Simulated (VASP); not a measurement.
# Al in VASP: relaxation of the atoms with PBE

Aim: the relaxation of the atoms of Al with PBE.

All numbers are computed with VASP 6.6.1; they aren't measurements. Logs are shortened: lines on timing, memory, paths and dates and some standing lists are left out, and cuts for length are marked.

## (1) The slab as given

The cell holds a slab with vacuum, 9 atoms: a = 2.857 Å, b = 2.857 Å, c = 33.660 Å, α = 90.00°, β = 90.00°, γ = 60.00°.

The cell was built by a generator and needn't be a form met in nature.

## (2) Relaxation of the atoms, PBE

File INCAR:

```
PREC = Accurate
ENCUT = 520
EDIFF = 1E-6
ISMEAR = 1
SIGMA = 0.1
LREAL = False
LASPH = True
NELM = 80
ALGO = Fast
ISIF = 2
LWAVE = False
LCHARG = False
GGA = PE
IBRION = 2
NSW = 30
EDIFFG = -0.02
KPAR = 2
```

File KPOINTS:

```
regular mesh
0
Gamma
  16 16 1
```

File POSCAR:

```
Al
1.0
    2.8567114000      0.0000000000      0.0000000000
    1.4283557000      2.4739846400      0.0000000000
    0.0000000000      0.0000000000     33.6599607000
Al
9
Direct
    0.3333333300      0.3333333300      0.2228166600
    0.6666666700      0.6666666700      0.2921124900
    0.0000000000      0.0000000000      0.3614083300
    0.3333333300      0.3333333300      0.4307041600
    0.6666666700      0.6666666700      0.5000000000
    0.0000000000      0.0000000000      0.5692958400
    0.3333333300      0.3333333300      0.6385916700
    0.6666666700      0.6666666700      0.7078875100
    0.0000000000      0.0000000000      0.7771833400
```

Potentials or basis: VASP PAW PBE potentials, release 64 (Al).

Run with:

```
$ cat potpaw_PBE.64/Al/POTCAR > POTCAR
$ mpirun -np 2 vasp_std > vasp.out
```

OUTCAR:

```text
PREC = Accurate
   ENCUT = 520
   EDIFF = 1E-6
   ISMEAR = 1
   LREAL = False
   LASPH = True
   NELM = 80
   ISIF = 2
   GGA = PE
   IBRION = 2
   NSW = 30
   EDIFFG = -0.02

 ion  position               nearest neighbor table
   1  0.333  0.333  0.223-   2 2.86   2 2.86   2 2.86
   2  0.667  0.667  0.292-   1 2.86   1 2.86   1 2.86   3 2.86   3 2.86   3 2.86
   3  0.000  0.000  0.361-   4 2.86   4 2.86   4 2.86   2 2.86   2 2.86   2 2.86
   4  0.333  0.333  0.431-   3 2.86   3 2.86   3 2.86   5 2.86   5 2.86   5 2.86
   5  0.667  0.667  0.500-   4 2.86   4 2.86   6 2.86   6 2.86   6 2.86   4 2.86
   6  0.000  0.000  0.569-   7 2.86   7 2.86   7 2.86   5 2.86   5 2.86   5 2.86
   7  0.333  0.333  0.639-   6 2.86   6 2.86   6 2.86   8 2.86   8 2.86   8 2.86
   8  0.667  0.667  0.708-   9 2.86   9 2.86   9 2.86   7 2.86   7 2.86   7 2.86
   9  0.000  0.000  0.777-   8 2.86   8 2.86   8 2.86

  LATTYP: Found a hexagonal cell.
 ALAT       =     2.8567113968
 C/A-ratio  =    11.7827655736

  Lattice vectors:

 A1 = (  -1.4283557000,  -2.4739846400,   0.0000000000)
 A2 = (   2.8567114000,   0.0000000000,   0.0000000000)
 A3 = (   0.0000000000,   0.0000000000,  33.6599607000)

Analysis of symmetry for initial positions (statically):
=====================================================================
 Subroutine PRICEL returns:
 Original cell was already a primitive cell.

 Routine SETGRP: Setting up the symmetry group for a
 hexagonal supercell.

 Subroutine GETGRP returns: Found 12 space group operations
 (whereof  6 operations were pure point group operations)
 out of a pool of 24 trial point group operations.

The static configuration has the point symmetry C_3v.
 The point group associated with its full space group is D_3d.

Analysis of symmetry for dynamics (positions and initial velocities):
=====================================================================
 Subroutine PRICEL returns:
 Original cell was already a primitive cell.

 Routine SETGRP: Setting up the symmetry group for a
 hexagonal supercell.

 Subroutine GETGRP returns: Found 12 space group operations
 (whereof  6 operations were pure point group operations)
 out of a pool of 24 trial point group operations.

The dynamic configuration has the point symmetry C_3v.
 The point group associated with its full space group is D_3d.

 Subroutine INISYM returns: Found 12 space group operations
 (whereof  6 operations are pure point group operations),
 and found     1 'primitive' translations

----------------------------------------------------------------------------------------

                                     Primitive cell

  volume of cell :     237.8904

  direct lattice vectors                    reciprocal lattice vectors
     2.856711400  0.000000000  0.000000000     0.350052861 -0.202103114  0.000000000
     1.428355700  2.473984640  0.000000000     0.000000000  0.404206228  0.000000000
     0.000000000  0.000000000 33.659960700     0.000000000  0.000000000  0.029708888

  length of vectors
     2.856711400  2.856711397 33.659960700     0.404206228  0.404206228  0.029708888

  position of ions in fractional coordinates (direct lattice)
     0.333333330  0.333333330  0.222816660
     0.666666670  0.666666670  0.292112490
     0.000000000  0.000000000  0.361408330
     0.333333330  0.333333330  0.430704160
     0.666666670  0.666666670  0.500000000
     0.000000000  0.000000000  0.569295840
     0.333333330  0.333333330  0.638591670
     0.666666670  0.666666670  0.707887510
     0.000000000  0.000000000  0.777183340

  ion indices of the primitive-cell ions
   primitive index   ion index
                 1           1
                 2           2
                 3           3
                 4           4
                 5           5
                 6           6
                 7           7
                 8           8
                 9           9

----------------------------------------------------------------------------------------

 KPOINTS: regular mesh

Automatic generation of k-mesh.
 Grid dimensions read from file:
 generate k-points for:   16   16    1

 Generating k-lattice:

  Cartesian coordinates                     Fractional coordinates (reciprocal lattice)
     0.021878304 -0.012631445  0.000000000     0.062500000  0.000000000  0.000000000
     0.000000000  0.025262889  0.000000000     0.000000000  0.062500000  0.000000000
     0.000000000  0.000000000  0.029708888     0.000000000  0.000000000  1.000000000

  Length of vectors
     0.025262889  0.025262889  0.029708888

  Shift w.r.t. Gamma in fractional coordinates (k-lattice)
     0.000000000  0.000000000  0.000000000

 Subroutine IBZKPT returns following result:
 ===========================================

 Found     30 irreducible k-points:

 Following reciprocal coordinates:
            Coordinates               Weight
  0.000000  0.000000  0.000000      1.000000
  0.062500 -0.000000  0.000000      6.000000
  0.125000 -0.000000  0.000000      6.000000
  0.187500 -0.000000  0.000000      6.000000
  0.250000 -0.000000  0.000000      6.000000
  0.312500 -0.000000  0.000000      6.000000
[... 16 lines left out ...]
  0.375000  0.187500  0.000000      6.000000
  0.437500  0.187500  0.000000     12.000000
 [... further k-points ...]
   k-points           NKPTS =     30   k-points in BZ     NKDIM =     30   number of bands    NBANDS=     18
   number of dos      NEDOS =    301   number of ions     NIONS =      9
   total plane-waves  NPLWV = 144000
   dimension x,y,z NGX =    24 NGY =   24 NGZ =  250
   dimension x,y,z NGXF=    48 NGYF=   48 NGZF=  500
   ions per type =               9
   NGX,Y,Z   is equivalent  to a cutoff of  13.97, 13.97, 12.35 a.u.
   NGXF,Y,Z  is equivalent  to a cutoff of  27.93, 27.93, 24.69 a.u.
 SYSTEM =  unknown system
   PREC   = accura    normal or accurate (medium, high low for compatibility)
   ISTART =      0    job   : 0-new  1-cont  2-samecut
   ICHARG =      2    charge: 1-file 2-atom 10-const
   ISPIN  =      1    spin polarized calculation?
   LNONCOLLINEAR =      F non collinear calculations
   LSORBIT =      F    spin-orbit coupling
   LASPH  =      T    aspherical Exc in radial PAW
   ENCUT  =  520.0 eV  38.22 Ry    6.18 a.u.   5.31  5.31 62.59*2*pi/ulx,y,z
   NELM   =     80;   NELMIN=  2; NELMDL= -5     # of ELM steps
   EDIFF  = 0.1E-05   stopping-criterion for ELM
   LREAL  =      F    real-space projection
   EDIFFG = -.2E-01   stopping-criterion for IOM
   NSW    =     30    number of steps for IOM
   IBRION =      2    ionic relax: 0-MD 1-quasi-New 2-CG
   NFREE  =      1    steps in history (QN), initial steepest desc. (CG)
   ISIF   =      2    stress and relaxation
   ISYM   =      2    0-nonsym 1-usesym 2-fastsym
   POTIM  = 0.5000    time-step for ionic-motion
   TEBEG  =    0.0;   TEEND  =   0.0 temperature during run
   PSTRESS=    0.0 pullay stress
   NELECT =      27.0000    total number of electrons
   NUPDOWN=      -1.0000    fix difference up-down
   EMIN   =  10.00;   EMAX   =-10.00  energy-range for DOS
   EFERMI =   0.00;   METHOD = LEGACY
   ISMEAR =     1;   SIGMA  =   0.10  broadening in eV -4-tet -1-fermi 0-gaus
   EFERMI_NEDOS =   21; number of points for ismear=-14 and -15
   IALGO  =     68    algorithm
   IMIX   =      4    mixing-type and parameters
     AMIX     =   0.40;   BMIX     =  1.00
     AMIX_MAG =   1.60;   BMIX_MAG =  1.00
  volume/ion in A,a.u.               =      26.43       178.37
  Fermi-wavevector in a.u.,A,eV,Ry     =   0.792630  1.497853  8.548025  0.628262
  Thomas-Fermi vector in A             =   1.898406
   LORBIT       =      0    0 simple, 1 ext, 2 COOP (PROOUT), +10 PAW based schemes
   GGA     = PE    functional components
   LHFCALC =     F    Hartree Fock is set to
   AEXX    =    0.0000 exact exchange contribution
   IVDW    =     0    specifies the selected vdW correction
   LEPSILON=     F    determine dielectric tensor
   LRPA    =     F    only Hartree local field effects (RPA)
 conjugate gradient relaxation of ions
 non-spin polarized calculation
 RMM-DIIS sequential band-by-band and
 Methfessel and Paxton  Order N= 1 SIGMA  =   0.10
  energy-cutoff  :      520.00
  volume of cell :      237.89
 maximum number of plane-waves:      6446
 NGX is ok and might be reduce to    24
   NGX = 11   NGY = 11   NGZ =125

--------------------------------------- Ionic step        1  -------------------------------------------

 number of electron      27.0000000 magnetization

 Free energy of the ion-electron system (eV)
  ---------------------------------------------------
  ext. energy  EPLUGINS =         0.00000000
  ---------------------------------------------------
  free energy    TOTEN  =       -33.02471554 eV

  energy without entropy =      -33.02653855  energy(sigma->0) =      -33.02532321

------------------------ aborting loop because EDIFF is reached ----------------------------------------

  FORCE on cell =-STRESS in cart. coord.  units (eV):
  Direction    XX          YY          ZZ          XY          YZ          ZX
  --------------------------------------------------------------------------------------
  -------------------------------------------------------------------------------------
  Total       -1.2429072     -1.2429072      0.2468661      0.0000000     -0.0000000      0.0000000
  in kB       -8.3709031     -8.3709031      1.6626276      0.0000000     -0.0000000      0.0000000
  external PRESSURE =      -5.0263929 kB  Pullay stress =       0.0000000 kB
[... 71 lines left out ...]
  energy  without entropy=      -33.0271331371  energy(sigma->0) =      -33.02598266

--------------------------------------- Ionic step        3  -------------------------------------------

 number of electron      27.0000000 magnetization

 Free energy of the ion-electron system (eV)
  ---------------------------------------------------
  ext. energy  EPLUGINS =         0.00000000
  ---------------------------------------------------
  free energy    TOTEN  =       -33.02574688 eV

  energy without entropy =      -33.02732891  energy(sigma->0) =      -33.02627422

 E-fermi :   3.5113     XC(G=0):  -6.9117

 val. band max:        3.4831190230   @ k =   0.2500   0.1250   0.0000
 cond. band min:       3.5610541673   @ k =   0.2500   0.0625   0.0000
 fundamental gap:      0.0779351443
 Fermi energy:         3.5113308988

 k-point     1 :       0.0000    0.0000    0.0000
  band No.  band energies     occupation
      1      -7.5604      2.00000
      2      -7.3227      2.00000
      3      -6.9322      2.00000
      4      -6.3875      2.00000
      5      -5.7192      2.00000
      6      -4.9234      2.00000
[... 10 lines left out ...]
     17       7.6716      0.00000
     18       9.0229      0.00000
[... 466 lines left out ...]
      2      -3.8762      2.00000
      3      -3.4944      2.00000
      4      -2.9617      2.00000
      5      -2.3091      2.00000
      6      -1.5337      2.00000
[... 10 lines left out ...]
     17       4.8126     -0.00000
     18       4.8825     -0.00000

 [... further k-points ...]

------------------------ aborting loop because EDIFF is reached ----------------------------------------

  FORCE on cell =-STRESS in cart. coord.  units (eV):
  Direction    XX          YY          ZZ          XY          YZ          ZX
  --------------------------------------------------------------------------------------
  -------------------------------------------------------------------------------------
  Total       -1.2467977     -1.2467976      0.1488644     -0.0000000      0.0000000      0.0000000
  in kB       -8.3971050     -8.3971050      1.0025928     -0.0000000      0.0000000      0.0000000
  external PRESSURE =      -5.2638724 kB  Pullay stress =       0.0000000 kB
[... 24 lines left out ...]
  FREE ENERGIE OF THE ION-ELECTRON SYSTEM (eV)
  ---------------------------------------------------
  free  energy   TOTEN  =       -33.0257468759 eV

  energy  without entropy=      -33.0273289071  energy(sigma->0) =      -33.02627422

 reached required accuracy - stopping structural energy minimisation
```

Run time: 2.2 min. Hardware: 2 MPI ranks of Intel Xeon 6975P-C (Granite Rapids), shared host; peak memory 0.41 GiB.

Results:

```yaml
Free_energy: -33.0257 eV
Energy_gained_by_relaxing: 0.1 meV/atom
Ionic_steps: 3
Largest_force_after_relaxing: 0.010 eV/Å
```

Forces on the atoms (eV/Å):
```
Al   0.000  0.000 -0.009
Al   0.000  0.000 -0.001
Al   0.000  0.000  0.008
Al   0.000  0.000 -0.010
Al   0.000  0.000  0.000
Al   0.000  0.000  0.010
Al   0.000  0.000 -0.008
Al   0.000  0.000  0.001
Al   0.000  0.000  0.009
```

Step by step:
| step | energy change (eV) | largest force (eV/Å) | pressure (GPa) |
| --- | --- | --- | --- |
| 1 | 0.0000 | 0.0725 | -0.50 |
| 2 | -0.0007 | 0.0410 | -0.51 |
| 3 | -0.0010 | 0.0103 | -0.53 |

Final structure:
```xyz
9
Lattice="2.8567 0.0000 0.0000 1.4284 2.4740 0.0000 0.0000 0.0000 33.6600" Properties=species:S:1:pos:R:3 pbc="T T T"
Al    1.4284    0.8247    7.4944
Al    2.8567    1.6493    9.8407
Al    0.0000    0.0000   12.1607
Al    1.4284    0.8247   14.4975
Al    2.8567    1.6493   16.8300
Al    0.0000    0.0000   19.1625
Al    1.4284    0.8247   21.4993
Al    2.8567    1.6493   23.8193
Al    0.0000    0.0000   26.1656
```

Caveat: the bands computed are all filled at some k points, so no gap is given.

Follow-up:

There is a warning in the output of the VASP run above:

```
Your highest band is occupied at some k-points! Unless you are
performing a calculation for an insulator or semiconductor, without
unoccupied bands, you have included TOO FEW BANDS!! Please increase
the parameter NBANDS in file INCAR to ensure that the highest band
is unoccupied at all k-points. It is always recommended to include
a few unoccupied bands to accelerate the convergence of
molecular-dynamics runs (even for insulators or semiconductors),
since the presence of unoccupied bands improves wavefunction
prediction and helps to suppress 'band-crossings'.
```

With 18 bands the highest one wasn't always empty. A run without an empty band can't tell whether further states should be occupied, and if they should, its results are off.

The run was repeated with this line in the INCAR, and nothing else changed:

```
NBANDS = 26
```

The warning no longer appears.

|  | first run | second run |
| --- | --- | --- |
| energy per atom, σ → 0 (eV) | -3.6696 | -3.6696 |
| pressure (GPa) | -0.53 | -0.53 |

Here the values hardly move, which could only be known by checking.

Both runs used VASP 6.6.1, the later one in a build with local bug fixes. The second took 5.7 min on one core of an Intel Xeon 6975P-C, on a shared host.
